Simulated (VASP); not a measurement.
Si3Ge: single point with PBE0(alpha)

The system is Si3Ge.

```
Si Ge
1.0
     2.71500    0.00000    0.00000
    -1.35750    2.35126    0.00000
     0.00000    0.00000   10.11061
Si Ge
3 1
Direct
  0.00000 0.00000 0.50000
  0.00000 0.00000 0.74356
  0.00000 0.00000 0.25644
  0.00000 0.00000 0.00000
```

The cell was built by a generator and needn't be a form met in nature.

```yaml
Program: VASP 6.6.1
Task: single point
Functional: PBE0(alpha)
Potentials_or_basis: VASP PAW PBE potentials, release 64 (Si, Ge_d)
Cutoff: 520 eV
k_mesh: 6 × 6 × 2
Occupations: fermi-dirac, width 0.05 eV
Spin: no spin polarisation
Share_of_exact_exchange: 0.05
Grid_for_exact_exchange_PRECFOCK: Fast
Exchange_at_q_=_0: truncated
Further_INCAR_settings: ALGO = Normal; EDIFF = 1e-06
```

```yaml
Pressure: -0.9 GPa
Largest_force: 0.221 eV/Å
```

Forces in eV/Å, atoms in the order of the input:
```
Si   0.000  0.000  0.000
Si   0.000  0.000 -0.221
Si   0.000  0.000  0.221
Ge   0.000  0.000  0.000
```

Stress tensor (GPa, compression positive):
```
-5.38  0.00  0.00
 0.00 -5.38  0.00
 0.00  0.00  7.98
```

Levels at points of the mesh, in eV from the Fermi level:
| k point | band 9 | band 10 | band 11 | band 12 | band 13 | band 14 | band 15 | band 16 | band 17 |
| --- | --- | --- | --- | --- | --- | --- | --- | --- | --- |
| (0.00, 0.00, 0.00) | -9.58 | -7.31 | -1.35 | -1.19 | 7.62 | 8.06 | 9.17 | 9.17 | 10.30 |
| (0.50, 0.00, 0.00) | -6.73 | -5.72 | -5.50 | -3.13 | -2.79 | -2.57 | 1.89 | 3.77 | 3.90 |
| (0.00, 0.00, 0.50) | -10.91 | -5.09 | -4.94 | 2.86 | 3.55 | 9.31 | 9.31 | 9.74 | 9.74 |
| (0.50, 0.00, 0.50) | -6.57 | -5.46 | -4.86 | -4.34 | -3.95 | 0.22 | 0.66 | 3.24 | 3.99 |

Run time: 14 min on 1 thread of Intel(R) Xeon(R) Platinum 8259CL CPU @ 2.50GHz (Skylake/Cascade Lake) (shared host), peak memory 0.19 GiB.

Caveat: the k mesh is coarse (spacing up to 0.45 Å⁻¹), so the values aren't converged, least of all with exact exchange; the bands computed are all filled at some k points, so no gap is given; the PAW data sets were made with another functional, which shifts forces and pressure a little.

A closer look at the VASP input:

The output of the VASP run above holds a warning:

```
Your highest band is occupied at some k-points! Unless you are
performing a calculation for an insulator or semiconductor, without
unoccupied bands, you have included TOO FEW BANDS!! Please increase
the parameter NBANDS in file INCAR to ensure that the highest band
is unoccupied at all k-points. It is always recommended to include
a few unoccupied bands to accelerate the convergence of
molecular-dynamics runs (even for insulators or semiconductors),
since the presence of unoccupied bands improves wavefunction
prediction and helps to suppress 'band-crossings'.
```

With 17 bands the highest one wasn't always empty. A run without an empty band can't tell whether further states should be occupied, and if they should, its results are off.

So the calculation was run again with this line in the INCAR, and nothing else changed:

```
NBANDS = 24
```

The warning no longer appears.

|  | first run | second run |
| --- | --- | --- |
| energy per atom, σ → 0 (eV) | -5.0167 | -5.0231 |
| pressure (GPa) | -0.93 | 0.17 |
| largest force on an atom (eV/Å) | 0.221 | 0.191 |

With the change the pressure rises by 1.10 GPa and the energy per atom falls by 0.0064 eV. As far as this setting goes, the second run's values are the better ones. The other settings and the input cell are as before, and weren't tested.

Both runs used VASP 6.6.1, the later one in a build with local bug fixes that don't change this comparison. The second took 15 min on one core of an Intel Xeon Platinum 8375C, on a shared host.

Launch command:

```sh
cat potpaw_PBE.64/Si/POTCAR potpaw_PBE.64/Ge_d/POTCAR > POTCAR
cp INCAR.step1 INCAR
mpirun -np 1 vasp_std > vasp.out
cp INCAR.step2 INCAR
mpirun -np 1 vasp_std > vasp.out
```
